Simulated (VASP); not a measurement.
# BP (R3m) in VASP: notebook

The runs below take BP through dielectric tensor, with r2SCAN.

All numbers are computed with VASP 6.6.1; they aren't measurements. Logs are shortened: lines on timing, memory, paths and dates and some standing lists are left out, and cuts for length are marked.

## 1. The cell of the first run

The structure is trigonal, space group R3m (No. 160). The conventional cell has a = 3.080 Å, b = 3.080 Å, c = 7.918 Å, α = 90.00°, β = 90.00°, γ = 120.00°. Within 2.5 Å of B (site symmetry 3m) lie 4 P at 1.90 to 1.96 Å. P (site symmetry 3m) has 4 B at 1.90 to 1.96 Å within 2.5 Å.

## 2. Dielectric tensor, r2SCAN (epitaxial 111 strain -4.0%)

INCAR reads:

```
  ALGO = Normal
  EDIFF = 1E-8
  ENCUT = 520
  ISIF = 2
  ISMEAR = 0
  LASPH = True
  LCALCEPS = True
  LCHARG = False
  LMIXTAU = True
  LREAL = False
  LWAVE = False
  METAGGA = R2SCAN
  NELM = 80
  PREC = Accurate
  SIGMA = 0.01
```

KPOINTS reads:

```
k-points
0
Gamma
  8 8 8
```

POSCAR reads:

```
BP
1.0
    0.0720737005      2.2496567426      2.2496567426
    2.2496567426      0.0720737005      2.2496567426
    2.2496567426      2.2496567426      0.0720737005
B P
1 1
Direct
    0.0014978464      0.0014978464      0.0014978464
    0.2485021536      0.2485021536      0.2485021536
```

Potentials or basis: VASP PAW PBE potentials, release 64 (B, P).

Run with:

```console
$ cat potpaw_PBE.64/B/POTCAR potpaw_PBE.64/P/POTCAR > POTCAR
$ mpirun -np 1 vasp_std > vasp.out
```

OUTCAR:

```text
EDIFF = 1E-8
   ENCUT = 520
   ISIF = 2
   ISMEAR = 0
   LASPH = True
   LREAL = False
   METAGGA = R2SCAN
   NELM = 80
   PREC = Accurate

 ion  position               nearest neighbor table
   1  0.001  0.001  0.001-   2 1.90   2 1.90   2 1.90   2 1.96
   2  0.249  0.249  0.249-   1 1.90   1 1.90   1 1.90   1 1.96

  LATTYP: Found a trigonal (rhomboedric) cell.
 ALAT       =     3.1823113514
 COS(alpha) =     0.5317647389

  Lattice vectors:

 A1 = (   0.0720737005,   2.2496567426,   2.2496567426)
 A2 = (   2.2496567426,   0.0720737005,   2.2496567426)
 A3 = (   2.2496567426,   2.2496567426,   0.0720737005)

Analysis of symmetry for initial positions (statically):
=====================================================================
 Subroutine PRICEL returns:
 Original cell was already a primitive cell.

 Routine SETGRP: Setting up the symmetry group for a
 trigonal (rhombohedral) supercell.

 Subroutine GETGRP returns: Found  6 space group operations
 (whereof  6 operations were pure point group operations)
 out of a pool of 12 trial point group operations.

The static configuration has the point symmetry C_3v.

Analysis of symmetry for dynamics (positions and initial velocities):
=====================================================================
 Subroutine PRICEL returns:
 Original cell was already a primitive cell.

 Routine SETGRP: Setting up the symmetry group for a
 trigonal (rhombohedral) supercell.

 Subroutine GETGRP returns: Found  6 space group operations
 (whereof  6 operations were pure point group operations)
 out of a pool of 12 trial point group operations.

The dynamic configuration has the point symmetry C_3v.

 Subroutine INISYM returns: Found  6 space group operations
 (whereof  6 operations are pure point group operations),
 and found     1 'primitive' translations

----------------------------------------------------------------------------------------

                                     Primitive cell

  volume of cell :      21.6769

  direct lattice vectors                    reciprocal lattice vectors
     0.072073701  2.249656743  2.249656743    -0.233232498  0.225992239  0.225992239
     2.249656743  0.072073701  2.249656743     0.225992239 -0.233232498  0.225992239
     2.249656743  2.249656743  0.072073701     0.225992239  0.225992239 -0.233232498

  length of vectors
     3.182311351  3.182311351  3.182311351     0.395654372  0.395654372  0.395654372

  position of ions in fractional coordinates (direct lattice)
     0.001497846  0.001497846  0.001497846
     0.248502154  0.248502154  0.248502154

  ion indices of the primitive-cell ions
   primitive index   ion index
                 1           1
                 2           2

----------------------------------------------------------------------------------------

 KPOINTS: k-points

Automatic generation of k-mesh.
 Grid dimensions read from file:
 generate k-points for:    8    8    8

 Generating k-lattice:

  Cartesian coordinates                     Fractional coordinates (reciprocal lattice)
    -0.029154062  0.028249030  0.028249030     0.125000000  0.000000000  0.000000000
     0.028249030 -0.029154062  0.028249030     0.000000000  0.125000000  0.000000000
     0.028249030  0.028249030 -0.029154062     0.000000000  0.000000000  0.125000000

  Length of vectors
     0.049456797  0.049456797  0.049456797

  Shift w.r.t. Gamma in fractional coordinates (k-lattice)
     0.000000000  0.000000000  0.000000000

 Subroutine IBZKPT returns following result:
 ===========================================

 Found     65 irreducible k-points:

 Following reciprocal coordinates:
            Coordinates               Weight
  0.000000  0.000000  0.000000      1.000000
  0.125000  0.000000  0.000000      6.000000
  0.250000  0.000000  0.000000      6.000000
  0.375000  0.000000 -0.000000      6.000000
  0.500000  0.000000  0.000000      3.000000
  0.125000  0.125000 -0.000000      6.000000
[... 16 lines left out ...]
  0.250000  0.125000  0.125000      6.000000
  0.375000  0.125000  0.125000      6.000000
 [... further k-points ...]
   k-points           NKPTS =     65   k-points in BZ     NKDIM =     65   number of bands    NBANDS=      8
   number of dos      NEDOS =    301   number of ions     NIONS =      2
   total plane-waves  NPLWV =  13824
   dimension x,y,z NGX =    24 NGY =   24 NGZ =   24
   dimension x,y,z NGXF=    48 NGYF=   48 NGZF=   48
   ions per type =               1   1
   NGX,Y,Z   is equivalent  to a cutoff of  12.54, 12.54, 12.54 a.u.
   NGXF,Y,Z  is equivalent  to a cutoff of  25.08, 25.08, 25.08 a.u.
 SYSTEM =  unknown system
   PREC   = accura    normal or accurate (medium, high low for compatibility)
   ISTART =      0    job   : 0-new  1-cont  2-samecut
   ICHARG =      2    charge: 1-file 2-atom 10-const
   ISPIN  =      1    spin polarized calculation?
   LNONCOLLINEAR =      F non collinear calculations
   LSORBIT =      F    spin-orbit coupling
   LASPH  =      T    aspherical Exc in radial PAW
   ENCUT  =  520.0 eV  38.22 Ry    6.18 a.u.   5.92  5.92  5.92*2*pi/ulx,y,z
   NELM   =     80;   NELMIN=  2; NELMDL= -5     # of ELM steps
   EDIFF  = 0.1E-07   stopping-criterion for ELM
   LREAL  =      F    real-space projection
   EDIFFG = 0.1E-06   stopping-criterion for IOM
   NSW    =      0    number of steps for IOM
   IBRION =     -1    ionic relax: 0-MD 1-quasi-New 2-CG
   NFREE  =      0    steps in history (QN), initial steepest desc. (CG)
   ISIF   =      2    stress and relaxation
   ISYM   =      2    0-nonsym 1-usesym 2-fastsym
   POTIM  = 0.5000    time-step for ionic-motion
   TEBEG  =    0.0;   TEEND  =   0.0 temperature during run
   PSTRESS=    0.0 pullay stress
   NELECT =       8.0000    total number of electrons
   NUPDOWN=      -1.0000    fix difference up-down
   EMIN   =  10.00;   EMAX   =-10.00  energy-range for DOS
   EFERMI =   0.00;   METHOD = LEGACY
   ISMEAR =     0;   SIGMA  =   0.01  broadening in eV -4-tet -1-fermi 0-gaus
   EFERMI_NEDOS =   21; number of points for ismear=-14 and -15
   IALGO  =     38    algorithm
   IMIX   =      4    mixing-type and parameters
     AMIX     =   0.40;   BMIX     =  1.00
     AMIX_MAG =   1.60;   BMIX_MAG =  1.00
  volume/ion in A,a.u.               =      10.84        73.14
  Fermi-wavevector in a.u.,A,eV,Ry     =   1.174282  2.219071 18.761588  1.378938
  Thomas-Fermi vector in A             =   2.310681
   LORBIT       =      0    0 simple, 1 ext, 2 COOP (PROOUT), +10 PAW based schemes
   METAGGA = R2SCAN    functional components
   LHFCALC =     F    Hartree Fock is set to
   AEXX    =    0.0000 exact exchange contribution
   IVDW    =     0    specifies the selected vdW correction
   LEPSILON=     F    determine dielectric tensor
   LRPA    =     F    only Hartree local field effects (RPA)
   LRPA       =     F
 non-spin polarized calculation
 Gauss-broadening in eV      SIGMA  =   0.01
  energy-cutoff  :      520.00
  volume of cell :       21.68
 maximum number of plane-waves:       600
   NGX = 11   NGY = 11   NGZ = 11

 number of electron       8.0000000 magnetization

 Free energy of the ion-electron system (eV)
  ---------------------------------------------------
  ext. energy  EPLUGINS =         0.00000000
  ---------------------------------------------------
  free energy    TOTEN  =       -17.19556458 eV

  energy without entropy =      -17.19556458  energy(sigma->0) =      -17.19556458

 E-fermi :   8.5440     XC(G=0): -11.8440

 val. band max:        8.5037758667   @ k =   0.0000   0.0000   0.0000
 cond. band min:   10000.0000000000   @ k =   0.0000   0.0000   0.0000
 fundamental gap:   9991.4962241333
 Fermi energy:         8.5439604089

 k-point     1 :       0.0000    0.0000    0.0000
  band No.  band energies     occupation
      1      -8.6655      2.00000
      2       7.9134      2.00000
      3       8.5035      2.00000
      4       8.5038      2.00000
      5   10000.0000      0.00000
      6   10000.0000      0.00000
      7   10000.0000      0.00000
      8   10000.0000      0.00000
[... 243 lines left out ...]
 k-point    24 :       0.3750    0.1250    0.1250
  band No.  band energies     occupation
      1      -6.7464      2.00000
      2       2.2909      2.00000
      3       4.4612      2.00000
      4       7.1246      2.00000
      5   10000.0000      0.00000
      6   10000.0000      0.00000
      7   10000.0000      0.00000
      8   10000.0000      0.00000

 [... further k-points ...]

------------------------ aborting loop because EDIFF is reached ----------------------------------------

            Ionic dipole moment: p[ion]=(     5.70054     5.70054     5.70054 ) |e| Angst

 Total electronic dipole moment: p[elc]=(     0.00690     0.00690     0.01591 ) |e| Angst

 MACROSCOPIC STATIC DIELECTRIC TENSOR (including local field effects)
 ------------------------------------------------------
           8.679084     0.158940     0.158940
           0.158940     8.679084     0.158940
           0.158940     0.158940     8.679084
 ------------------------------------------------------

 PIEZOELECTRIC TENSOR (including local field effects) (e Angst)
          XX          YY          ZZ          XY          YZ          ZX
  --------------------------------------------------------------------------------
  x    -0.06708    -0.01409    -0.01409    -0.05065     0.24709    -0.05065
  y    -0.01409    -0.06708    -0.01409    -0.05065    -0.05065     0.24709
  z    -0.01409    -0.01409    -0.06708     0.24709    -0.05065    -0.05065

 PIEZOELECTRIC TENSOR (including local field effects) (C/m^2)
          XX          YY          ZZ          XY          YZ          ZX
  --------------------------------------------------------------------------------
  x    -0.04958    -0.01042    -0.01042    -0.03743     0.18263    -0.03743
  y    -0.01042    -0.04958    -0.01042    -0.03743    -0.03743     0.18263
  z    -0.01042    -0.01042    -0.04958     0.18263    -0.03743    -0.03743

 BORN EFFECTIVE CHARGES (including local field effects) (in |e|, cummulative output)
 ---------------------------------------------------------------------------------
 ion    1
    1    -0.68723     0.03251     0.03251
    2     0.03251    -0.68723     0.03251
    3     0.03251     0.03251    -0.68723
 ion    2
    1     0.68723    -0.03251    -0.03251
    2    -0.03251     0.68723    -0.03251
    3    -0.03251    -0.03251     0.68723

  FORCE on cell =-STRESS in cart. coord.  units (eV):
  Direction    XX          YY          ZZ          XY          YZ          ZX
  --------------------------------------------------------------------------------------
  -------------------------------------------------------------------------------------
  Total        1.8975453      1.8975453      1.8975453     -0.9899136     -0.9899136     -0.9899136
  in kB      140.2507738    140.2507738    140.2507738    -73.1661873    -73.1661873    -73.1661873
  external PRESSURE =     140.2507738 kB  Pullay stress =       0.0000000 kB

 VOLUME and BASIS-vectors are now :
 -----------------------------------------------------------------------------
  energy-cutoff  :      520.00
  volume of cell :       21.68
      direct lattice vectors                 reciprocal lattice vectors
     0.072073701  2.249656743  2.249656743    -0.233232498  0.225992239  0.225992239
     2.249656743  0.072073701  2.249656743     0.225992239 -0.233232498  0.225992239
     2.249656743  2.249656743  0.072073701     0.225992239  0.225992239 -0.233232498

 POSITION                                       TOTAL-FORCE (eV/Angst)
 -----------------------------------------------------------------------------------
      0.00685      0.00685      0.00685        -0.009667     -0.009667     -0.009667
      1.13600      1.13600      1.13600         0.009667      0.009667      0.009667
 -----------------------------------------------------------------------------------
    total drift:                               -0.000032     -0.000032     -0.000032

  FREE ENERGIE OF THE ION-ELECTRON SYSTEM (eV)
  ---------------------------------------------------
  free  energy   TOTEN  =       -17.1955645836 eV

  energy  without entropy=      -17.1955645836  energy(sigma->0) =      -17.19556458
```

Wall time 6.4 min (1 thread of Intel Xeon 6975P-C (Granite Rapids), shared host); peak memory 0.24 GiB.

Results:

- Band gap on the k mesh: 0.98 eV (least direct gap 2.89 eV)
- Electronic dielectric tensor (diagonal): 8.68
- Born charges (mean of the diagonal): B -0.69; P +0.69 e

Levels at points of the mesh, in eV from the valence-band top:
```
           k point  band 2  band 3  band 4  band 5  band 6  band 7
(0.00, 0.00, 0.00)   -0.59    0.00    0.00    2.89    3.87    3.87
(0.50, 0.00, 0.00)  -10.25   -2.39   -2.16    4.03    4.69    5.02
(0.50, 0.50, 0.00)   -9.73   -5.11   -4.51    0.98    1.87   13.38
(0.50, 0.50, 0.50)  -10.33   -1.75   -1.75    5.17    5.21    5.21
```

Electronic dielectric tensor:
```
8.68 0.16 0.16
0.16 8.68 0.16
0.16 0.16 8.68
```

Born effective charge tensors (e):
atom 1, B
```
-0.69  0.03  0.03
 0.03 -0.69  0.03
 0.03  0.03 -0.69
```
atom 2, P
```
 0.69 -0.03 -0.03
-0.03  0.69 -0.03
-0.03 -0.03  0.69
```

Dipole moments of the cell (e·Å, modulo the quantum; the electronic one includes what the last applied field induces): ionic 5.701, 5.701, 5.701; electronic 0.007, 0.007, 0.016

Caveat: the cell differs from its parent crystal (epitaxial 111 strain -4.0%); the PAW data sets were made with another functional, which shifts forces and pressure a little. A k mesh can miss the band edges.

## 3. Dielectric tensor, r2SCAN (epitaxial 111 strain -3.0%)

INCAR reads:

```
SYSTEM = BP
ALGO = Normal
EDIFF = 1E-8
ENCUT = 520
ISIF = 2
ISMEAR = 0
LASPH = .True.
LCALCEPS = .True.
LCHARG = .False.
LMIXTAU = .True.
LREAL = .False.
LWAVE = .False.
METAGGA = R2SCAN
NELM = 60
PREC = Accurate
SIGMA = 0.01
```

KPOINTS reads:

```
k-points
0
Gamma
  8 8 8
  0 0 0
```

POSCAR reads:

```
BP
1.0
    0.0539243386      2.2541905375      2.2541905375
    2.2541905375      0.0539243386      2.2541905375
    2.2541905375      2.2541905375      0.0539243386
B P
1 1
Direct
    0.0010681758      0.0010681758      0.0010681758
    0.2489318242      0.2489318242      0.2489318242
```

Potentials or basis: VASP PAW PBE potentials, release 64 (B, P).

Run with:

```console
$ cat potpaw_PBE.64/B/POTCAR potpaw_PBE.64/P/POTCAR > POTCAR
$ mpirun -np 1 vasp_std > vasp.out
```

OUTCAR:

```text
SYSTEM = BP
   EDIFF = 1E-8
   ENCUT = 520
   ISIF = 2
   ISMEAR = 0
   LASPH = .True.
   LREAL = .False.
   METAGGA = R2SCAN
   NELM = 60
   PREC = Accurate

 ion  position               nearest neighbor table
   1  0.001  0.001  0.001-   2 1.92   2 1.92   2 1.92   2 1.96
   2  0.249  0.249  0.249-   1 1.92   1 1.92   1 1.92   1 1.96

  LATTYP: Found a trigonal (rhomboedric) cell.
 ALAT       =     3.1883628703
 COS(alpha) =     0.5237719541

  Lattice vectors:

 A1 = (   0.0539243386,   2.2541905375,   2.2541905375)
 A2 = (   2.2541905375,   0.0539243386,   2.2541905375)
[... 485 lines left out ...]
    2    -0.02356     0.62676    -0.02356
    3    -0.02356    -0.02356     0.62676

  FORCE on cell =-STRESS in cart. coord.  units (eV):
  Direction    XX          YY          ZZ          XY          YZ          ZX
  --------------------------------------------------------------------------------------
  -------------------------------------------------------------------------------------
  Total        1.3732796      1.3732796      1.3732796     -0.7270089     -0.7270089     -0.7270089
  in kB       99.6172973     99.6172973     99.6172973    -52.7370080    -52.7370080    -52.7370080
  external PRESSURE =      99.6172973 kB  Pullay stress =       0.0000000 kB

 VOLUME and BASIS-vectors are now :
 -----------------------------------------------------------------------------
  energy-cutoff  :      520.00
  volume of cell :       22.09
      direct lattice vectors                 reciprocal lattice vectors
     0.053924339  2.254190537  2.254190537    -0.229931164  0.224559297  0.224559297
     2.254190537  0.053924339  2.254190537     0.224559297 -0.229931164  0.224559297
     2.254190537  2.254190537  0.053924339     0.224559297  0.224559297 -0.229931164

 POSITION                                       TOTAL-FORCE (eV/Angst)
 -----------------------------------------------------------------------------------
      0.00487      0.00487      0.00487        -0.005997     -0.005997     -0.005997
      1.13570      1.13570      1.13570         0.005997      0.005997      0.005997
 -----------------------------------------------------------------------------------
    total drift:                               -0.000018     -0.000018     -0.000017

  FREE ENERGIE OF THE ION-ELECTRON SYSTEM (eV)
  ---------------------------------------------------
  free  energy   TOTEN  =       -17.2477355710 eV

  energy  without entropy=      -17.2477355710  energy(sigma->0) =      -17.24773557
```

stdout:

```text
POSCAR found type information on POSCAR B P
 POSCAR found :  2 types and       2 ions
 scaLAPACK will be used
 -----------------------------------------------------------------------------
|                                                                             |
[... 110 lines left out ...]
 p_tot=(  0.570E+01  0.571E+01  0.570E+01 )
dp_tot=(  0.151E-03  0.937E-02  0.151E-03 )  diag[e(oo)]=(    ---    8.67752    ---   )
 p_tot=(  0.570E+01  0.571E+01  0.570E+01 )
dp_tot=(  0.152E-03  0.938E-02  0.152E-03 )  diag[e(oo)]=(    ---    8.68598    ---   )
 p_tot=(  0.570E+01  0.571E+01  0.570E+01 )
dp_tot=(  0.152E-03  0.937E-02  0.152E-03 )  diag[e(oo)]=(    ---    8.67718    ---   )
 p_tot=(  0.570E+01  0.571E+01  0.570E+01 )
dp_tot=(  0.153E-03  0.935E-02  0.153E-03 )  diag[ [...]
```

It took 7 min on 1 thread of Intel Xeon 6975P-C (Granite Rapids), shared host; peak memory 0.23 GiB.

Results:

| Property | Result |
| --- | --- |
| Band gap on the k mesh | 1.16 eV (least direct gap 3.11 eV) |
| Electronic dielectric tensor (diagonal) | 8.65 |
| Born charges (mean of the diagonal) | B -0.63; P +0.63 e |

Levels at points of the mesh, in eV from the valence-band top:
```tsv
k point	band 1	band 2	band 3	band 4	band 5	band 6	band 7	band 8
(0.00, 0.00, 0.00)	-16.93	-0.41	0.00	0.00	3.11	3.82	3.82	8.86
(0.50, 0.00, 0.00)	-13.10	-10.05	-2.24	-2.08	4.11	4.75	5.03	10.89
(0.50, 0.50, 0.00)	-11.45	-9.57	-4.90	-4.47	1.16	1.87	13.33	13.51
(0.50, 0.50, 0.50)	-13.52	-10.10	-1.78	-1.78	4.91	5.16	5.16	11.31
```

Electronic dielectric tensor:
```
8.65 0.13 0.13
0.13 8.65 0.13
0.13 0.13 8.65
```

Born effective charge tensors (e):
atom 1, B
```
-0.63  0.02  0.02
 0.02 -0.63  0.02
 0.02  0.02 -0.63
```
atom 2, P
```
 0.63 -0.02 -0.02
-0.02  0.63 -0.02
-0.02 -0.02  0.63
```

Dipole moments of the cell (e·Å, modulo the quantum; the electronic one includes what the last applied field induces): ionic 5.693, 5.693, 5.693; electronic 0.005, 0.005, 0.014

Caveat: the cell differs from its parent crystal (epitaxial 111 strain -3.0%); the PAW data sets were made with another functional, which shifts forces and pressure a little.

[end of part 1 of 3]

Where the log of VASP gives a gap of about 10000 eV, its empty bands hold a placeholder energy. The results here don't use that gap.

A second look at the settings:

There is a warning in the output of the VASP runs behind these results:

```
One or more components of EFIELD_PEAD are too large for comfort. In
all probability, you are too near to the onset of Zener tunneling.
Possible SOLUTIONS:
) Choose a smaller electric field.
) Use a less dense grid of k-points.
```

The finite field is too strong for this gap and k mesh. Near the onset of Zener tunnelling the polarised state is no longer stable, and the response needn't be linear. A weaker field also needs a tight EDIFF, as the signal shrinks with it.

The runs in the next table were repeated with the change shown and all else as before. The warning no longer appears.

| run | change | quantity | first run | second run |
| --- | --- | --- | --- | --- |
| step 2: BP, r2SCAN, 8×8×8 mesh, input cell of 10.84 Å³ per atom | EFIELD_PEAD default → 0.002 0.002 0.002 | electronic dielectric constant, mean of the diagonal | 8.68 | 8.58 |
| step 3: BP, r2SCAN, 8×8×8 mesh, input cell of 11.04 Å³ per atom | EFIELD_PEAD default → 0.002 0.002 0.002 | electronic dielectric constant, mean of the diagonal | 8.65 | 8.56 |

The weaker fields' signals are nearer the noise of the electronic convergence, so the differences are a guide to the uncertainty rather than corrections.

All runs used VASP 6.6.1, the later ones in a build with local bug fixes that don't change this comparison. The second runs took 6.5 min each on one core of an Intel Xeon, on a shared host.
